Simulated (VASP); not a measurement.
# Al5As (F-43m) in VASP: notebook

The runs below take Al5As through single point, relaxation of cell and atoms, with PBE.

Program: VASP 6.6.1. These are calculated values, not measurements. Logs are shortened: lines on timing, memory, paths and dates and some standing lists are left out, and cuts for length are marked.

### 1 The cell of the first run

It takes space group F-43m (No. 216, cubic). The conventional cell has a = 7.034 Å, b = 7.034 Å, c = 7.034 Å, α = 90.00°, β = 90.00°, γ = 90.00°. Within 3.3 Å of Al (site symmetry 3m) lie 9 Al at 2.49 to 2.92 Å and 3 As at 2.92 Å. Al (site symmetry -43m) has 12 Al at 2.92 Å and 4 As at 3.05 Å within 3.8 Å. As (site symmetry -43m) has 16 Al at 2.92 to 3.05 Å within 3.8 Å.

### 2 Single point, PBE

The input, INCAR:

```
SYSTEM = Al5As
PREC = Accurate
ENCUT = 520
EDIFF = 1E-6
ISMEAR = 0
SIGMA = 0.1
LREAL = .FALSE.
LASPH = .TRUE.
NELM = 60
ALGO = Normal
ISIF = 2
LWAVE = .FALSE.
LCHARG = .FALSE.
GGA = PE
NBANDS = 19
```

The input, KPOINTS:

```
regular mesh
0
G
  4 4 4
  0 0 0
```

The input, POSCAR:

```
Al5As
1.0
    0.0000000000      3.5169865200      3.5169865200
    3.5169865200      0.0000000000      3.5169865200
    3.5169865200      3.5169865200      0.0000000000
Al As
5 1
Direct
    0.3750000000      0.3750000000      0.8750000000
    0.3750000000      0.8750000000      0.3750000000
    0.8750000000      0.3750000000      0.3750000000
    0.3750000000      0.3750000000      0.3750000000
    0.7500000000      0.7500000000      0.7500000000
    0.0000000000      0.0000000000      0.0000000000
```

Potentials or basis: VASP PAW PBE potentials, release 64 (Al, As).

Command:

```sh
$ cat potpaw_PBE.64/Al/POTCAR potpaw_PBE.64/As/POTCAR > POTCAR
$ mpirun -np 1 vasp_std > vasp.out
```

OUTCAR:

```text
SYSTEM = Al5As
   PREC = Accurate
   ENCUT = 520
   EDIFF = 1E-6
   ISMEAR = 0
   LREAL = .FALSE.
   LASPH = .TRUE.
   NELM = 60
   ISIF = 2
   GGA = PE

 ion  position               nearest neighbor table
   1  0.375  0.375  0.875-   4 2.49   2 2.49   3 2.49   4 2.49   2 2.49   3 2.49   6 2.92   5 2.92
                             6 2.92   5 2.92   6 2.92   5 2.92
   2  0.375  0.875  0.375-   4 2.49   1 2.49   1 2.49   3 2.49   4 2.49   3 2.49   5 2.92   6 2.92
                             5 2.92   6 2.92   6 2.92   5 2.92
   3  0.875  0.375  0.375-   4 2.49   1 2.49   2 2.49   1 2.49   2 2.49   4 2.49   5 2.92   6 2.92
                             5 2.92   5 2.92   6 2.92   6 2.92
   4  0.375  0.375  0.375-   1 2.49   2 2.49   3 2.49   1 2.49   2 2.49   3 2.49   6 2.92   5 2.92
                             6 2.92   5 2.92   6 2.92   5 2.92
   5  0.750  0.750  0.750-   1 2.92   2 2.92   4 2.92   1 2.92   3 2.92   4 2.92   2 2.92   3 2.92
                             4 2.92   1 2.92   2 2.92   3 2.92   6 3.05   6 3.05   6 3.05   6 3.05
   6  0.000  0.000  0.000-   1 2.92   2 2.92   3 2.92   2 2.92   3 2.92   4 2.92   1 2.92   3 2.92
                             4 2.92   1 2.92   2 2.92   4 2.92   5 3.05   5 3.05   5 3.05   5 3.05

  LATTYP: Found a face centered cubic cell.
 ALAT       =     7.0339730400

  Lattice vectors:

 A1 = (   0.0000000000,   3.5169865200,   3.5169865200)
 A2 = (   3.5169865200,   0.0000000000,   3.5169865200)
 A3 = (   3.5169865200,   3.5169865200,   0.0000000000)

Analysis of symmetry for initial positions (statically):
=====================================================================
 Subroutine PRICEL returns:
 Original cell was already a primitive cell.

 Routine SETGRP: Setting up the symmetry group for a
 face centered cubic supercell.

 Subroutine GETGRP returns: Found 24 space group operations
 (whereof 24 operations were pure point group operations)
 out of a pool of 48 trial point group operations.

The static configuration has the point symmetry T_d .

Analysis of symmetry for dynamics (positions and initial velocities):
=====================================================================
 Subroutine PRICEL returns:
 Original cell was already a primitive cell.

 Routine SETGRP: Setting up the symmetry group for a
 face centered cubic supercell.

 Subroutine GETGRP returns: Found 24 space group operations
 (whereof 24 operations were pure point group operations)
 out of a pool of 48 trial point group operations.

The dynamic configuration has the point symmetry T_d .

 Subroutine INISYM returns: Found 24 space group operations
 (whereof 24 operations are pure point group operations),
 and found     1 'primitive' translations

----------------------------------------------------------------------------------------

                                     Primitive cell

  volume of cell :      87.0046

  direct lattice vectors                    reciprocal lattice vectors
     0.000000000  3.516986520  3.516986520    -0.142167164  0.142167164  0.142167164
     3.516986520  0.000000000  3.516986520     0.142167164 -0.142167164  0.142167164
     3.516986520  3.516986520  0.000000000     0.142167164  0.142167164 -0.142167164

  length of vectors
     4.973770035  4.973770035  4.973770035     0.246240752  0.246240752  0.246240752

  position of ions in fractional coordinates (direct lattice)
     0.375000000  0.375000000  0.875000000
     0.375000000  0.875000000  0.375000000
     0.875000000  0.375000000  0.375000000
     0.375000000  0.375000000  0.375000000
     0.750000000  0.750000000  0.750000000
     0.000000000  0.000000000  0.000000000

  ion indices of the primitive-cell ions
   primitive index   ion index
                 1           1
                 2           2
                 3           3
                 4           4
                 5           5
                 6           6

----------------------------------------------------------------------------------------

 KPOINTS: regular mesh

Automatic generation of k-mesh.
 Grid dimensions read from file:
 generate k-points for:    4    4    4

 Generating k-lattice:

  Cartesian coordinates                     Fractional coordinates (reciprocal lattice)
    -0.035541791  0.035541791  0.035541791     0.250000000  0.000000000  0.000000000
     0.035541791 -0.035541791  0.035541791     0.000000000  0.250000000  0.000000000
     0.035541791  0.035541791 -0.035541791     0.000000000  0.000000000  0.250000000

  Length of vectors
     0.061560188  0.061560188  0.061560188

  Shift w.r.t. Gamma in fractional coordinates (k-lattice)
     0.000000000  0.000000000  0.000000000

 Subroutine IBZKPT returns following result:
 ===========================================

 Found      8 irreducible k-points:

 Following reciprocal coordinates:
            Coordinates               Weight
  0.000000  0.000000  0.000000      1.000000
  0.250000  0.000000  0.000000      8.000000
  0.500000  0.000000  0.000000      4.000000
  0.250000  0.250000  0.000000      6.000000
  0.500000  0.250000  0.000000     24.000000
 -0.250000  0.250000  0.000000     12.000000
  0.500000  0.500000  0.000000      3.000000
 -0.250000  0.500000  0.250000      6.000000
   k-points           NKPTS =      8   k-points in BZ     NKDIM =      8   number of bands    NBANDS=     19
   number of dos      NEDOS =    301   number of ions     NIONS =      6
   total plane-waves  NPLWV =  64000
   dimension x,y,z NGX =    40 NGY =   40 NGZ =   40
   dimension x,y,z NGXF=    80 NGYF=   80 NGZF=   80
   ions per type =               5   1
   NGX,Y,Z   is equivalent  to a cutoff of  13.37, 13.37, 13.37 a.u.
   NGXF,Y,Z  is equivalent  to a cutoff of  26.74, 26.74, 26.74 a.u.
 SYSTEM =  Al5As
   PREC   = accura    normal or accurate (medium, high low for compatibility)
   ISTART =      0    job   : 0-new  1-cont  2-samecut
   ICHARG =      2    charge: 1-file 2-atom 10-const
   ISPIN  =      1    spin polarized calculation?
   LNONCOLLINEAR =      F non collinear calculations
   LSORBIT =      F    spin-orbit coupling
   LASPH  =      T    aspherical Exc in radial PAW
   ENCUT  =  520.0 eV  38.22 Ry    6.18 a.u.   9.25  9.25  9.25*2*pi/ulx,y,z
   NELM   =     60;   NELMIN=  2; NELMDL= -5     # of ELM steps
   EDIFF  = 0.1E-05   stopping-criterion for ELM
   LREAL  =      F    real-space projection
   EDIFFG = 0.1E-04   stopping-criterion for IOM
   NSW    =      0    number of steps for IOM
   IBRION =     -1    ionic relax: 0-MD 1-quasi-New 2-CG
   NFREE  =      0    steps in history (QN), initial steepest desc. (CG)
   ISIF   =      2    stress and relaxation
   ISYM   =      2    0-nonsym 1-usesym 2-fastsym
   POTIM  = 0.5000    time-step for ionic-motion
   TEBEG  =    0.0;   TEEND  =   0.0 temperature during run
   PSTRESS=    0.0 pullay stress
   NELECT =      20.0000    total number of electrons
   NUPDOWN=      -1.0000    fix difference up-down
   EMIN   =  10.00;   EMAX   =-10.00  energy-range for DOS
   EFERMI =   0.00;   METHOD = LEGACY
   ISMEAR =     0;   SIGMA  =   0.10  broadening in eV -4-tet -1-fermi 0-gaus
   EFERMI_NEDOS =   21; number of points for ismear=-14 and -15
   IALGO  =     38    algorithm
   IMIX   =      4    mixing-type and parameters
     AMIX     =   0.40;   BMIX     =  1.00
     AMIX_MAG =   1.60;   BMIX_MAG =  1.00
  volume/ion in A,a.u.               =      14.50        97.86
  Fermi-wavevector in a.u.,A,eV,Ry     =   1.002853  1.895118 13.683583  1.005715
  Thomas-Fermi vector in A             =   2.135367
   LORBIT       =      0    0 simple, 1 ext, 2 COOP (PROOUT), +10 PAW based schemes
   GGA     = PE    functional components
   LHFCALC =     F    Hartree Fock is set to
   AEXX    =    0.0000 exact exchange contribution
   IVDW    =     0    specifies the selected vdW correction
   LEPSILON=     F    determine dielectric tensor
   LRPA    =     F    only Hartree local field effects (RPA)
 non-spin polarized calculation
 Gauss-broadening in eV      SIGMA  =   0.10
  energy-cutoff  :      520.00
  volume of cell :       87.00
 maximum number of plane-waves:      2397
 NGX is ok and might be reduce to    40
   NGX = 19   NGY = 19   NGZ = 19

 number of electron      20.0000000 magnetization

 Free energy of the ion-electron system (eV)
  ---------------------------------------------------
  ext. energy  EPLUGINS =         0.00000000
  ---------------------------------------------------
  free energy    TOTEN  =       -20.76353311 eV

  energy without entropy =      -20.73726419  energy(sigma->0) =      -20.75039865

 E-fermi :   9.7003     XC(G=0): -10.8840

 val. band max:        9.6271327816   @ k =   0.2500   0.2500   0.0000
 cond. band min:       9.7347053190   @ k =   0.5000   0.2500   0.0000
 fundamental gap:      0.1075725374
 Fermi energy:         9.7002655153

 k-point     1 :       0.0000    0.0000    0.0000
  band No.  band energies     occupation
      1      -4.2799      2.00000
      2       1.7213      2.00000
      3       4.5479      2.00000
      4       4.7726      2.00000
      5       4.7726      2.00000
      6       4.7726      2.00000
[... 11 lines left out ...]
     18      17.0060      0.00000
     19      18.6387      0.00000

 k-point     2 :       0.2500    0.0000    0.0000
  band No.  band energies     occupation
      1      -3.8310      2.00000
      2       0.4862      2.00000
      3       3.1039      2.00000
      4       4.3712      2.00000
      5       4.3712      2.00000
      6       4.8555      2.00000
[... 11 lines left out ...]
     18      14.6300      0.00000
     19      18.2746      0.00000

 k-point     3 :       0.5000    0.0000    0.0000
  band No.  band energies     occupation
      1      -3.0664      2.00000
      2      -0.9661      2.00000
      3       2.6498      2.00000
      4       4.2430      2.00000
      5       4.2430      2.00000
      6       4.4046      2.00000
[... 11 lines left out ...]
     18      15.5428      0.00000
     19      16.3785      0.00000

 k-point     4 :       0.2500    0.2500    0.0000
  band No.  band energies     occupation
      1      -3.6851      2.00000
      2       0.6558      2.00000
      3       2.8959      2.00000
      4       3.3266      2.00000
      5       3.3266      2.00000
      6       4.0286      2.00000
[... 11 lines left out ...]
     18      14.9091      0.00000
     19      14.9091      0.00000

 k-point     5 :       0.5000    0.2500    0.0000
  band No.  band energies     occupation
      1      -2.9349      2.00000
      2      -0.3580      2.00000
      3       1.2546      2.00000
      4       2.7246      2.00000
      5       3.1580      2.00000
      6       5.6270      2.00000
[... 11 lines left out ...]
     18      15.0982      0.00000
     19      15.9261      0.00000

 k-point     6 :      -0.2500    0.2500    0.0000
  band No.  band energies     occupation
      1      -3.2000      2.00000
      2      -0.1597      2.00000
      3       1.2960      2.00000
      4       3.3734      2.00000
      5       3.9650      2.00000
      6       5.5107      2.00000
[... 11 lines left out ...]
     18      15.3185      0.00000
     19      15.3285      0.00000

 k-point     7 :       0.5000    0.5000    0.0000
  band No.  band energies     occupation
      1      -2.7068      2.00000
      2      -0.2175      2.00000
      3       1.1765      2.00000
      4       2.6479      2.00000
      5       2.6479      2.00000
      6       3.0534      2.00000
[... 11 lines left out ...]
     18      13.6252      0.00000
     19      14.4281      0.00000

 k-point     8 :      -0.2500    0.5000    0.2500
  band No.  band energies     occupation
      1      -2.6355      2.00000
      2       0.1491      2.00000
      3       0.4078      2.00000
      4       1.0826      2.00000
      5       5.1055      2.00000
      6       5.5982      2.00000
[... 11 lines left out ...]
     18      15.9706      0.00000
     19      16.5190      0.00000

------------------------ aborting loop because EDIFF is reached ----------------------------------------

  FORCE on cell =-STRESS in cart. coord.  units (eV):
  Direction    XX          YY          ZZ          XY          YZ          ZX
  --------------------------------------------------------------------------------------
  -------------------------------------------------------------------------------------
  Total       11.5159801     11.5159801     11.5159801      0.0000000      0.0000000      0.0000000
  in kB      212.0651879    212.0651879    212.0651879      0.0000000      0.0000000      0.0000000
  external PRESSURE =     212.0651879 kB  Pullay stress =       0.0000000 kB

 VOLUME and BASIS-vectors are now :
 -----------------------------------------------------------------------------
  energy-cutoff  :      520.00
  volume of cell :       87.00
      direct lattice vectors                 reciprocal lattice vectors
     0.000000000  3.516986520  3.516986520    -0.142167164  0.142167164  0.142167164
     3.516986520  0.000000000  3.516986520     0.142167164 -0.142167164  0.142167164
     3.516986520  3.516986520  0.000000000     0.142167164  0.142167164 -0.142167164

 POSITION                                       TOTAL-FORCE (eV/Angst)
 -----------------------------------------------------------------------------------
      4.39623      4.39623      2.63774        -0.262460     -0.262460      0.262460
      4.39623      2.63774      4.39623        -0.262460      0.262460     -0.262460
      2.63774      4.39623      4.39623         0.262460     -0.262460     -0.262460
      2.63774      2.63774      2.63774         0.262460      0.262460      0.262460
      5.27548      5.27548      5.27548        -0.000000     -0.000000     -0.000000
      0.00000      0.00000      0.00000        -0.000000     -0.000000     -0.000000
 -----------------------------------------------------------------------------------
    total drift:                                0.000000      0.000000     -0.000000

  FREE ENERGIE OF THE ION-ELECTRON SYSTEM (eV)
  ---------------------------------------------------
  free  energy   TOTEN  =       -20.7635331052 eV

  energy  without entropy=      -20.7372641874  energy(sigma->0) =      -20.75039865
```

It took 10 s on 1 thread of Intel Xeon 6975P-C, shared host; peak memory 0.23 GiB.

What came out:

| Quantity | Value |
| --- | --- |
| Free energy | -20.7635 eV |
| Pressure | 21.2 GPa |
| Band gap on the k mesh | zero (band 10 reaches 10.70 eV, above the bottom of band 11 at 7.83 eV) |

Caveat: the k points lie up to 0.39 Å⁻¹ apart.

### 3 Single point, PBE

This run uses another cell than the first one, of 17.78 Å³/atom, 1.226 times its volume.

The input, INCAR:

```
  ALGO = Fast
  EDIFF = 1E-6
  ENCUT = 520
  GGA = PE
  ISIF = 2
  ISMEAR = 0
  LASPH = True
  LCHARG = False
  LREAL = False
  LWAVE = False
  NBANDS = 19
  NELM = 60
  PREC = Accurate
  SIGMA = 0.1
```

The input, KPOINTS:

```
k-points
0
Gamma
  4 4 4
```

The input, POSCAR:

```
Al5As
1.0
    0.0000000000      3.7643922999      3.7643922999
    3.7643922999      0.0000000000      3.7643922999
    3.7643922999      3.7643922999      0.0000000000
Al As
5 1
Direct
    0.3758900277      0.3758900277      0.8723299169
    0.3758900277      0.8723299169      0.3758900277
    0.8723299169      0.3758900277      0.3758900277
    0.3758900277      0.3758900277      0.3758900277
    0.7500000000      0.7500000000      0.7500000000
    0.0000000000      0.0000000000      0.0000000000
```

Potentials or basis: VASP PAW PBE potentials, release 64 (Al, As).

Command:

```sh
$ cat potpaw_PBE.64/Al/POTCAR potpaw_PBE.64/As/POTCAR > POTCAR
$ mpirun -np 1 vasp_std > vasp.out
```

Wall time 12 s (1 thread of Intel Xeon 6975P-C, shared host); peak memory 0.23 GiB.

It converged, with:

| Item | Value |
| --- | --- |
| Free energy | -21.8565 eV |
| Pressure | 0.1 GPa |
| Band gap on the k mesh | zero (band 10 reaches 8.14 eV, above the bottom of band 11 at 5.82 eV) |

Levels at points of the mesh, in eV from the Fermi level:
```tsv
k point	band 6	band 7	band 8	band 9	band 10	band 11	band 12	band 13	band 14	band 15
(0.00, 0.00, 0.00)	-3.92	-2.78	-2.78	-2.78	-2.11	-1.08	-1.08	-1.08	-0.45	-0.45
(0.50, 0.00, 0.00)	-4.35	-3.61	-3.61	-0.72	0.14	0.66	0.66	1.41	1.41	3.29
(0.50, 0.50, 0.00)	-5.69	-0.76	0.16	0.35	0.35	1.92	1.98	2.04	2.04	2.11
```

Caveat: the k points lie up to 0.36 Å⁻¹ apart.

### 4 Relaxation of cell and atoms, PBE

The input, INCAR:

```
SYSTEM = Al5As
PREC = Accurate ; ENCUT = 600
EDIFF = 1E-6 ; ISMEAR = 0
SIGMA = 0.1 ; LREAL = .False.
LASPH = .True. ; NELM = 80
ALGO = Normal ; ISIF = 3
LWAVE = .False. ; LCHARG = .False.
GGA = PE ; IBRION = 2
NSW = 90 ; EDIFFG = -0.04
```

The input, KPOINTS:

```
regular mesh
0
Gamma
  4 4 4
  0 0 0
```

The input, POSCAR:

```
Al5As
1.0
    0.0000000000      3.5169865200      3.5169865200
    3.5169865200      0.0000000000      3.5169865200
    3.5169865200      3.5169865200      0.0000000000
Al As
5 1
Direct
    0.3750000000      0.3750000000      0.8750000000
    0.3750000000      0.8750000000      0.3750000000
    0.8750000000      0.3750000000      0.3750000000
    0.3750000000      0.3750000000      0.3750000000
    0.7500000000      0.7500000000      0.7500000000
    0.0000000000      0.0000000000      0.0000000000
```

Command:

```sh
$ cat potpaw_PBE.64/Al/POTCAR potpaw_PBE.64/As/POTCAR > POTCAR
$ mpirun -np 1 vasp_std > vasp.out
```

It took 36 s on 1 thread of Intel Xeon 6975P-C, shared host; peak memory 0.24 GiB.

The run converged. Its results:

```yaml
Free_energy: -21.8421 eV
Relaxed_volume: 17.86 Å³/atom
Relaxed_cell: a = 5.331 Å, b = 5.331 Å, c = 5.331 Å, α = 60.00°, β = 60.00°, γ = 60.00°
Space_group_after_relaxing_to_0.05_Å: F-43m (No. 216)
Energy_gained_by_relaxing: 184.5 meV/atom
Ionic_steps: 5
Pressure_after_relaxing: 0.0 GPa
```

The path:
| step | energy change (eV) | largest force (eV/Å) | pressure (GPa) | volume (Å³) |
| --- | --- | --- | --- | --- |
| 1 | 0.0000 | 0.4541 | 21.35 | 87.00 |
| 2 | -1.0277 | 0.2470 | -3.33 | 113.67 |
| 3 | -1.1048 | 0.1380 | 0.30 | 106.58 |
| 4 | -1.1050 | 0.1451 | 0.04 | 107.00 |
| 5 | -1.1070 | 0.0042 | -0.04 | 107.15 |

Final structure:
```
Al As
1.0
     0.00000    3.76984    3.76984
     3.76984    0.00000    3.76984
     3.76984    3.76984    0.00000
Al As
5 1
Direct
  0.37591 0.37591 0.87228
  0.37591 0.87228 0.37591
  0.87228 0.37591 0.37591
  0.37591 0.37591 0.37591
  0.75000 0.75000 0.75000
  0.00000 0.00000 0.00000
```

Levels at points of the mesh, in eV from the Fermi level:
```
           k point  band 6  band 7  band 8  band 9  band 10  band 11  band 12  band 13  band 14
(0.00, 0.00, 0.00)   -3.90   -2.77   -2.77   -2.77    -2.11    -1.09    -1.09    -1.09    -0.45
(0.50, 0.00, 0.00)   -4.33   -3.61   -3.61   -0.72     0.12     0.65     0.65     1.40     1.40
(0.50, 0.50, 0.00)   -5.68   -0.77    0.16    0.34     0.34     1.92     1.97     2.03     2.03
```

Caveat: the k points lie up to 0.36 Å⁻¹ apart in the final cell; the volume moved by over 15 % at a fixed basis, so the end points are rough; the bands computed are all filled at some k points, so no gap is given.

[end of part 1 of 2]

The «fundamental gap» in VASP's log is the distance between the sampled levels on either side of the Fermi energy, which even a metal has on a finite mesh.

A closer look at the VASP input:

There is a warning in the output of one of the VASP runs behind these results (Al5As, PBE, 4×4×4 mesh):

```
Your highest band is occupied at some k-points! Unless you are
performing a calculation for an insulator or semiconductor, without
unoccupied bands, you have included TOO FEW BANDS!! Please increase
the parameter NBANDS in file INCAR to ensure that the highest band
is unoccupied at all k-points. It is always recommended to include
a few unoccupied bands to accelerate the convergence of
molecular-dynamics runs (even for insulators or semiconductors),
since the presence of unoccupied bands improves wavefunction
prediction and helps to suppress 'band-crossings'.
```

With 14 bands the highest one wasn't always empty. A run without an empty band can't tell whether further states should be occupied, and if they should, its results are off.

The run was repeated with this line in the INCAR, all else as before:

```
NBANDS = 20
```

The warning no longer appears.

|  | first run | second run |
| --- | --- | --- |
| energy per atom, σ → 0 (eV) | -3.6381 | -3.6403 |
| relaxed volume per atom (Å³) | 17.86 | 17.83 |
| relaxed length of the first cell vector (Å) | 5.331 | 5.329 |

With the change the energy per atom falls by 0.0022 eV. As far as this setting goes, the second run's values are the better ones. But the second run ends far from its input cell, whose plane waves it kept, so it should be relaxed again from there. The other settings and the input cell are as before, and weren't tested.

Both runs used VASP 6.6.1, the later one in a build with local bug fixes that don't change this comparison. The second took 35 s on one core of an Intel Xeon 6975P-C, on a shared host.
